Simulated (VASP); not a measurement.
Here is a VASP 6.6.1 calculation.

POSCAR

```
PbSe
1.0
    0.0000000000      3.0606500000      3.0606500000
    3.0606500000      0.0000000000      3.0606500000
    3.0606500000      3.0606500000      0.0000000000
Pb Se
1 1
Direct
    0.0000000000      0.0000000000      0.0000000000
    0.5000000000      0.5000000000      0.5000000000
```

The input INCAR.step1:

```
SYSTEM = PbSe
PREC     = Accurate       ! precision mode
ENCUT    = 500            ! plane-wave cutoff, eV
EDIFF    = 1E-8           ! SCF threshold, eV
ISMEAR   = 0              ! smearing method
SIGMA    = 0.01           ! smearing width, eV
LREAL    = .FALSE.        ! projectors in reciprocal space
LASPH    = .TRUE.         ! aspherical terms in the spheres
NELM     = 60             ! most SCF steps
ALGO     = Normal         ! electronic algorithm
LWAVE    = .TRUE.         ! write WAVECAR
LCHARG   = .FALSE.        ! write CHGCAR
GGA      = PS             ! functional
```

File INCAR.step2:

```
SYSTEM = PbSe
PREC     = Accurate       ! precision mode
ENCUT    = 500            ! plane-wave cutoff, eV
EDIFF    = 1E-8           ! SCF threshold, eV
ISMEAR   = 0              ! smearing method
SIGMA    = 0.01           ! smearing width, eV
LREAL    = .FALSE.        ! projectors in reciprocal space
LASPH    = .TRUE.         ! aspherical terms in the spheres
NELM     = 1              ! most SCF steps
ALGO     = Exact          ! electronic algorithm
LWAVE    = .TRUE.         ! write WAVECAR
LCHARG   = .FALSE.        ! write CHGCAR
GGA      = PS             ! functional
NBANDS   = 55             ! bands
LOPTICS  = .TRUE.         ! frequency-dependent dielectric function
ISTART   = 1
```

File INCAR.step3:

```
SYSTEM = PbSe
PREC     = Accurate       ! precision mode
ENCUT    = 500            ! plane-wave cutoff, eV
EDIFF    = 1E-8           ! SCF threshold, eV
ISMEAR   = 0              ! smearing method
SIGMA    = 0.01           ! smearing width, eV
LREAL    = .FALSE.        ! projectors in reciprocal space
LASPH    = .TRUE.         ! aspherical terms in the spheres
ALGO     = EVGW0          ! electronic algorithm
LWAVE    = .FALSE.        ! write WAVECAR
LCHARG   = .FALSE.        ! write CHGCAR
GGA      = PS             ! functional
NELMGW   = 1            
NBANDS   = 55             ! bands
ENCUTGW  = 80.0           ! cutoff of the response function
NOMEGA   = 48             ! frequency points
PRECFOCK = Fast         
ISTART   = 1            
NBANDSGW = 19
```

File KPOINTS:

```
Automatic mesh
0
G
  4 4 4
  0 0 0
```

Potentials or basis: VASP PAW PBE potentials, release 64 (Pb_d_GW, Se_GW).

Run with:

```sh
$ cat potpaw_PBE.64/Pb_d_GW/POTCAR potpaw_PBE.64/Se_GW/POTCAR > POTCAR
$ cp INCAR.step1 INCAR
$ mpirun -np 1 vasp_std > vasp.out
$ cp INCAR.step2 INCAR
$ mpirun -np 1 vasp_std > vasp.out
$ cp INCAR.step3 INCAR
$ mpirun -np 1 vasp_std > vasp.out
```

Task: Estimate the quasiparticle gap.

Result: 1.04 eV.

Task: Predict the least direct quasiparticle gap.

Result: 1.04 eV.

Task: What does it give for the band gap on the k mesh, mean-field level?

Result: 0.20 eV, direct.

Caveat: the k points lie up to 0.44 Å⁻¹ apart; screening cutoff and mesh are small and nothing is extrapolated, so the quasiparticle values aren't converged; spin-orbit coupling is left out, which moves the levels of the heavy elements. A k mesh can miss the band edges.

Time and hardware: the VASP run behind this (2 atoms in its input) took 3.9 min (wall time) on one MPI rank of Intel Xeon 6975P-C. The host was shared with other jobs, which can slow a run.

Checking the settings:

The output of the VASP run above holds a warning:

```
Automatic setting of frequency mesh for GW failed. Frequency mesh
properly not suitable for determining QP energies. Consider
increasing number of kpoints.
```

The frequency grid, with NOMEGA = 48 and OMEGAMAX left to VASP, is too coarse for a Kohn–Sham gap of 0.20 eV. The warning speaks of k-points, but it appears when OMEGAMAX/NOMEGA is more than about half the Kohn–Sham gap, and a denser frequency grid ends it on the same k mesh.

So the calculation was run again with these lines in the INCAR, all else as before:

```
NOMEGA = 336
OMEGAMAX = 30
```

The warning no longer appears. A third run, with NOMEGA = 512, tests whether that is enough.

|  | first run | second run | third run |
| --- | --- | --- | --- |
| quasiparticle gap (eV) | 1.04 | 0.40 | 0.41 |

The coarse grid made the gap 0.64 eV wider than the second run's. Refining further moves it by only 0.01 eV, so about 0.41 eV is the value to keep from these settings. The k mesh, the bands and the response cutoff are unchanged, so this says nothing about their convergence.

All runs used VASP 6.6.1, the later ones in a build with local bug fixes that don't change this comparison. The second took 154 s on one core of an Intel Xeon 6975P-C, on a shared host.
